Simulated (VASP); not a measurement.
# Which face does Mo expose?, part 3 of 6

How do surface energy, work function and relaxation of Mo depend on the face?

VASP 6.6.1; PBEsol; plane waves and PAW (Mo).

So far. Step 3 (The bulk reference, job self-consistent run, k-mesh …): The run ends at a pressure of -0.96 GPa. Step 4 (Relaxing the slab, 7 atoms, face Mo(110)): The run ended after 10 ionic steps, 0.077 eV below its first step, once the forces on the free atoms met EDIFFG = -0.03.

### Step 5. Vacuum level and density of states, 7 atoms, face Mo(110)

A static run writes the electrostatic potential without exchange and correlation (LVHAR), which is flat in the vacuum and gives the level to count from. The dipole correction cancels the field that unlike faces would set up across the vacuum.

The input, INCAR:

```
SYSTEM = Mo
PREC = Normal
ENCUT = 320
EDIFF = 1E-06
NELM = 120
ISMEAR = 1
SIGMA = 0.15
LREAL = .FALSE.
ALGO = Fast
GGA = PS
NBANDS = 28
LASPH = .TRUE.
LORBIT = 11
LWAVE = .FALSE.
LCHARG = .TRUE.
KPAR = 4
IDIPOL = 3
LDIPOL = .TRUE.
DIPOL = 0.5 0.5 0.5
LVHAR = .TRUE.
LVACPOTAV = .TRUE.
NEDOS = 1500
```

The input, POSCAR:

```
Mo
1.0
    3.1216617142      0.0000000000      0.0000000000
    1.5608308571      2.2073481667      0.0000000000
    0.0000000000      0.0000000000     28.2440890001
Mo
7
Direct
    0.0000000000      0.0000000000      0.2688297823
    0.5000000000      0.0000000000      0.3432143853
    0.0000000000      0.0000000000      0.4218276371
    0.5000000000      0.0000000000      0.5000000000
    0.0000000000      0.0000000000      0.5781723629
    0.5000000000      0.0000000000      0.6567856147
    0.0000000000      0.0000000000      0.7311702177
```

The input, KPOINTS:

```
Automatic mesh
0
Gamma
13 13 1
0 0 0
```

Potentials, in the order of the species: Mo (PBE family, release 64).

Launch:

```
$ mpirun -np 4 vasp_std
```

The log of the run:

```text
[... set-up lines as in an earlier step ...]
 entering main loop
       N       E                     dE             d eps       ncg     rms          rms(c)
DAV:   1     0.140989326366E+03    0.14099E+03   -0.13584E+04  2772   0.850E+02
DAV:   2    -0.662404023817E+02   -0.20723E+03   -0.19708E+03  3524   0.223E+02
DAV:   3    -0.851232809373E+02   -0.18883E+02   -0.18096E+02  4120   0.580E+01
DAV:   4    -0.860933194107E+02   -0.97004E+00   -0.93836E+00  4236   0.127E+01
DAV:   5    -0.861577673082E+02   -0.64448E-01   -0.52506E-01  4348   0.246E+00    0.410E+01
RMM:   6    -0.894993307843E+02   -0.33416E+01   -0.40440E+01  3901   0.193E+01    0.188E+01
RMM:   7    -0.161335583456E+03   -0.71836E+02   -0.17862E+02  4967   0.470E+01    0.266E+01
RMM:   8    -0.840466071098E+02    0.77289E+02   -0.27399E+01  3317   0.235E+01    0.114E+01
RMM:   9    -0.804535365830E+02    0.35931E+01   -0.14462E+01  4035   0.111E+01    0.488E+00
RMM:  10    -0.804391629927E+02    0.14374E-01   -0.19732E+00  3921   0.533E+00    0.380E+00
RMM:  11    -0.805810352100E+02   -0.14187E+00   -0.54471E-01  4418   0.216E+00    0.382E+00
RMM:  12    -0.804408617154E+02    0.14017E+00   -0.14633E-01  3747   0.132E+00    0.331E+00
RMM:  13    -0.800065415923E+02    0.43432E+00   -0.58423E-01  4384   0.218E+00    0.151E+00
RMM:  14    -0.799598797699E+02    0.46662E-01   -0.18807E-01  4188   0.117E+00    0.113E+00
RMM:  15    -0.799416493289E+02    0.18230E-01   -0.10539E-01  4335   0.773E-01    0.805E-01
RMM:  16    -0.799469371037E+02   -0.52878E-02   -0.16268E-02  3663   0.444E-01    0.556E-01
RMM:  17    -0.799400661581E+02    0.68709E-02   -0.27485E-02  3812   0.569E-01    0.236E-01
RMM:  18    -0.799399180135E+02    0.14814E-03   -0.10420E-02  4369   0.276E-01    0.134E-01
RMM:  19    -0.799400440303E+02   -0.12602E-03   -0.33143E-03  3976   0.149E-01    0.931E-02
RMM:  20    -0.799398165732E+02    0.22746E-03   -0.90463E-04  3401   0.107E-01    0.133E-02
RMM:  21    -0.799398714605E+02   -0.54887E-04   -0.46866E-04  4192   0.495E-02    0.174E-02
RMM:  22    -0.799398844695E+02   -0.13009E-04   -0.10607E-04  3573   0.271E-02    0.247E-02
RMM:  23    -0.799399017980E+02   -0.17328E-04   -0.18577E-04  3808   0.369E-02    0.211E-02
RMM:  24    -0.799399067504E+02   -0.49524E-05   -0.26327E-05  3336   0.189E-02    0.794E-03
RMM:  25    -0.799399242029E+02   -0.17452E-04   -0.66224E-06  3193   0.114E-02    0.517E-03
RMM:  26    -0.799399366174E+02   -0.12415E-04    0.73631E-06  2452   0.706E-03    0.221E-03
RMM:  27    -0.799399545363E+02   -0.17919E-04    0.12950E-05  2102   0.441E-03    0.147E-03
RMM:  28    -0.799399608702E+02   -0.63339E-05    0.12391E-05  1970   0.366E-03    0.197E-03
RMM:  29    -0.799399647055E+02   -0.38353E-05    0.14244E-05  1781   0.263E-03    0.133E-03
RMM:  30    -0.799399639499E+02    0.75563E-06    0.12264E-05  1320   0.179E-03    0.736E-04
RMM:  31    -0.799399628240E+02    0.11259E-05    0.13102E-05  1228   0.161E-03    0.334E-04
RMM:  32    -0.799399618717E+02    0.95225E-06    0.10744E-05  1019   0.141E-03    0.285E-04
RMM:  33    -0.799399608072E+02    0.10645E-05    0.11245E-05   927   0.133E-03    0.227E-04
RMM:  34    -0.799399598787E+02    0.92851E-06    0.90744E-06  1011   0.134E-03
 -----------------------------------------------------------------------------
|                                                                             |
|           W    W    AA    RRRRR   N    N  II  N    N   GGGG   !!!           |
|           W    W   A  A   R    R  NN   N  II  NN   N  G    G  !!!           |
|           W    W  A    A  R    R  N N  N  II  N N  N  G       !!!           |
|           W WW W  AAAAAA  RRRRR   N  N N  II  N  N N  G  GGG   !            |
|           WW  WW  A    A  R   R   N   NN  II  N   NN  G    G                |
|           W    W  A    A  R    R  N    N  II  N    N   GGGG   !!!           |
|                                                                             |
|     Did not find any points to average over, which means that no vacuum     |
|     field-free region was found. Please increase the size of  your cell     |
|     in the dimension of the dipole correction to obtain accurate            |
|     workfunction values.                                                    |
|                                                                             |
 -----------------------------------------------------------------------------

 [... a notice as in an earlier step ...]

   1 F= -.79939960E+02 E0= -.79939523E+02  d E =-.131149E-02
```

Run time: 3.6 min. Hardware: 4 MPI ranks of AMD EPYC 7571, shared host; peak memory 0.79 GiB; 12 min of CPU time.

OUTCAR, selected parts (step 5):

```text
   NELECT =      42.0000    total number of electrons

 dipolmoment           0.000000      0.000000      0.000000 electrons x Angstroem

 E-fermi :   1.8149

 k-point     1 :       0.0000    0.0000    0.0000
  band No.  band energies     occupation
    ...
     19       0.4585      2.00000
     20       0.6230      2.00000
     21       0.8757      2.00000
     22       1.6563      2.06020
     23       1.7446      1.70412
     24       2.6588     -0.00000
     25       2.8803     -0.00000
     26       2.9435     -0.00000
     27       3.0516     -0.00000
     28       3.3790     -0.00000

  Total       -3.5121938     -3.0715814     -0.3236074     -0.0000000      0.0000000      0.0000000
  in kB      -28.9137754    -25.2864789     -2.6640646     -0.0000000      0.0000000      0.0000000
  external PRESSURE =     -18.9547730 kB  Pullay stress =       0.0000000 kB

 POSITION                                       TOTAL-FORCE (eV/Angst)
 -----------------------------------------------------------------------------------
      0.00000      0.00000      7.59285        -0.000000      0.000000      0.001308
      1.56083      0.00000      9.69378         0.000000      0.000000     -0.004832
      0.00000      0.00000     11.91414         0.000000      0.000000     -0.004094
      1.56083      0.00000     14.12204         0.000000      0.000000     -0.000000
      0.00000      0.00000     16.32995        -0.000000      0.000000      0.004094
      1.56083      0.00000     18.55031         0.000000      0.000000      0.004832
      0.00000      0.00000     20.65124        -0.000000      0.000000     -0.001308
 -----------------------------------------------------------------------------------
    total drift:                                0.000000     -0.000000      0.000000

  FREE ENERGIE OF THE ION-ELECTRON SYSTEM (eV)
  ---------------------------------------------------
  free  energy   TOTEN  =       -79.9399598787 eV

  energy  without entropy=      -79.9386483837  energy(sigma->0) =      -79.93952271

 vacuum level on the upper side and lower side of the slab         6.459         6.459

[... 8 parts as in an earlier step ...]

[... 9 further parts left out ...]
```

This step gave:

| Property | Result |
| --- | --- |
| electronic cycles | 34 |
| energy at zero smearing | -79.9395 eV |
| dipole moment | 0, 0, 0 e·Å |
| vacuum levels | 6.459, 6.459 eV |
| work functions of the upper and lower face | 4.644, 4.644 eV |

The planar average of the electrostatic potential oscillates, so the rows of the table below give means over windows of 2.24 Å about each position, cut where the curve ends. Its maxima inside the range that stand out by 2 % of the span (Å: eV): 8.6: -3.42, 10.8: -2.41, 13.0: -2.39, 15.2: -2.39, 17.5: -2.41, 19.6: -3.42. Its minima: 7.6: -10.9, 9.6: -11.4, 11.9: -11.3, 14.1: -11.3, 16.4: -11.3, 18.6: -11.4, 20.6: -10.9.

Zero at the Fermi level. Planar average of the electrostatic potential against height; means over each step:

```tsv
height (Å)	planar average of the electrostatic potential (eV)
1.12	4.65
3.36	4.64
5.60	3.19
7.84	-7.03
10.08	-7.09
12.32	-7.01
14.56	-7.01
16.80	-7.01
19.04	-7.52
21.28	-4.62
23.52	4.46
25.76	4.65
28.00	4.65
```

Density of states in the PAW spheres, an atom over height of the layer and energy from the Fermi level.

Ten even steps from '_' (0.00 states/eV) to '@' (1.82 states/eV), each cell a mean:
```
++--======--++
++::::::::::++
==::::::::::==
**::--::--::**
**----------**
##==++++++==##
**++##%%##++**
++++++++++++++
**++++++++++**
##@@@@%%@@@@##
==##******##==
****==++==****
++##**##**##++
--##++++++##--
::++++==++++::
__::::::::::__
______________
______________
______________
______________
______________
______________
```
Columns: height of the layer (Å) from 7.6 to 20.7; rows upwards: energy from the Fermi level (eV) from -7.9 to 0.5.

Valence density in the ca plane at fractional y = 0.000, with atoms of Mo within 0.2 Å of it. It is the smooth field of the valence electrons, not physical close to the nuclei.

Ten even steps from '0' (0.0 e/Å³) to '9' (1.2 e/Å³), each cell a mean:
```
22224787632222224688642222234678720000000000
33323444432333323444432333333455410000000000
66532222223666532222223566643222210000000000
98632222224799642222223689742221110000000000
87632222224688642222223688743222110000000000
44432333323444432333323444433333210000000000
22224666532222223566632222234566520000000000
22224798632222224699742222224689730000000000
```
Columns run along c (16.0 Å, from fractional 0.34 to 0.91 of the cell), rows up along a (3.1 Å). Atoms in or near the plane, at fractional coordinates: Mo at (0.34, 0.50), Mo at (0.42, 0.00), Mo at (0.50, 0.50), Mo at (0.58, 0.00), Mo at (0.66, 0.50), Mo at (0.73, 0.00).

Only the dipole across the slab is computed (IDIPOL = 3); zeros along the plane are no results.

The program warns that the highest band is occupied in this run, so too few bands may distort its numbers.

The map of layer states is cut here 0.5 eV above the Fermi level, so it leaves out the states above that.

The vacuum level lies 4.64 eV above the Fermi level at the upper face; both faces agree, as the slab has next to no dipole.

The program found no field-free point at its default tolerance, but its printed level agrees with the flat part of the planar average.

On this mesh the fine structure of the density of states is sampling noise, and high empty states may be cut by the number of bands.

### Rerun: too few bands

The log of the work-function run in step 5 has this warning:

```text
 -----------------------------------------------------------------------------
|                                                                             |
|               ----> ADVICE to this user running VASP <----                  |
|                                                                             |
|     Your highest band is occupied at some k-points! Unless you are          |
|     performing a calculation for an insulator or semiconductor, without     |
|     unoccupied bands, you have included TOO FEW BANDS!! Please increase     |
|     the parameter NBANDS in file INCAR to ensure that the highest band      |
|     is unoccupied at all k-points. It is always recommended to include      |
|     a few unoccupied bands to accelerate the convergence of                 |
|     molecular-dynamics runs (even for insulators or semiconductors),        |
|     since the presence of unoccupied bands improves wavefunction            |
|     prediction and helps to suppress 'band-crossings'.                      |
|                                                                             |
 -----------------------------------------------------------------------------
```

With 28 bands, the top one holds electrons at some k points. With no empty band above it, the run can't tell whether further states should hold some too. If they should, the Fermi level and all that follows from it are off.

The log of the same run has this warning:

```text
 -----------------------------------------------------------------------------
|                                                                             |
|           W    W    AA    RRRRR   N    N  II  N    N   GGGG   !!!           |
|           W    W   A  A   R    R  NN   N  II  NN   N  G    G  !!!           |
|           W    W  A    A  R    R  N N  N  II  N N  N  G       !!!           |
|           W WW W  AAAAAA  RRRRR   N  N N  II  N  N N  G  GGG   !            |
|           WW  WW  A    A  R   R   N   NN  II  N   NN  G    G                |
|           W    W  A    A  R    R  N    N  II  N    N   GGGG   !!!           |
|                                                                             |
|     Did not find any points to average over, which means that no vacuum     |
|     field-free region was found. Please increase the size of  your cell     |
|     in the dimension of the dipole correction to obtain accurate            |
|     workfunction values.                                                    |
|                                                                             |
 -----------------------------------------------------------------------------
```

Levels are measured from the potential in the vacuum, so it has to be flat there. Widening the vacuum shows whether it was wide enough.

The rerun has more bands and has 16 Å more vacuum, with the slab unchanged. Changes to INCAR:

```diff
-NBANDS = 28
+NBANDS = 48
```

Started by `mpirun -np 4 vasp_std`, it ends with:

```text
RMM:  28    -0.799397482666E+02   -0.26837E-05   -0.16901E-07  3765   0.129E-03    0.190E-03
RMM:  29    -0.799397515595E+02   -0.32930E-05   -0.75205E-08  3538   0.986E-04    0.134E-03
RMM:  30    -0.799397522223E+02   -0.66280E-06   -0.11459E-08  2246   0.457E-04
```

The runs side by side:

| run | bands | cell height (Å) | work function, upper face (eV) | wall time |
| --- | --- | --- | --- | --- |
| first run | 28 | 28.2 | 4.644 | 3.6 min |
| the same again | 28 | 28.2 | 4.644 | 36 s |
| test | 40 | 36.2 | 4.645 | 54 s |
| rerun | 48 | 44.2 | 4.645 | 70 s |

The last two rows agree within 0.001 eV, so these results are converged in these settings to about that. The warning on the bands is gone from the rerun's log. The rerun's log still has the warning on the vacuum. The first run was on 4 MPI ranks of AMD EPYC 7571, shared host. The new runs used another build of VASP 6.6.1, on 4 MPI ranks of AMD EPYC (Zen 4) in a virtual machine, shared host.

The work function at the upper face goes from 4.644 to 4.645 eV (0.0 %). The other numbers above are still those of the first settings.

(Continued in part 4 of 6.)

[Lines on the potential files, build, host, timing and source positions are cut from VASP's logs without a mark.]

[Logs are printed without paths, hosts, clocks, repeated set-up lines and the standing remarks that a program may print on its own settings, such as how far it seeks lower states.]

[Hosts, paths, dates, database ids (printed as entryN), source tags and the programs' standing remarks are cut or masked in the printed files.]

[Runs that stopped without an error message from VASP are left out.]

[In band tables of VASP the shares of atoms and orbitals are scaled to a sum of 1 inside the atoms' spheres.]
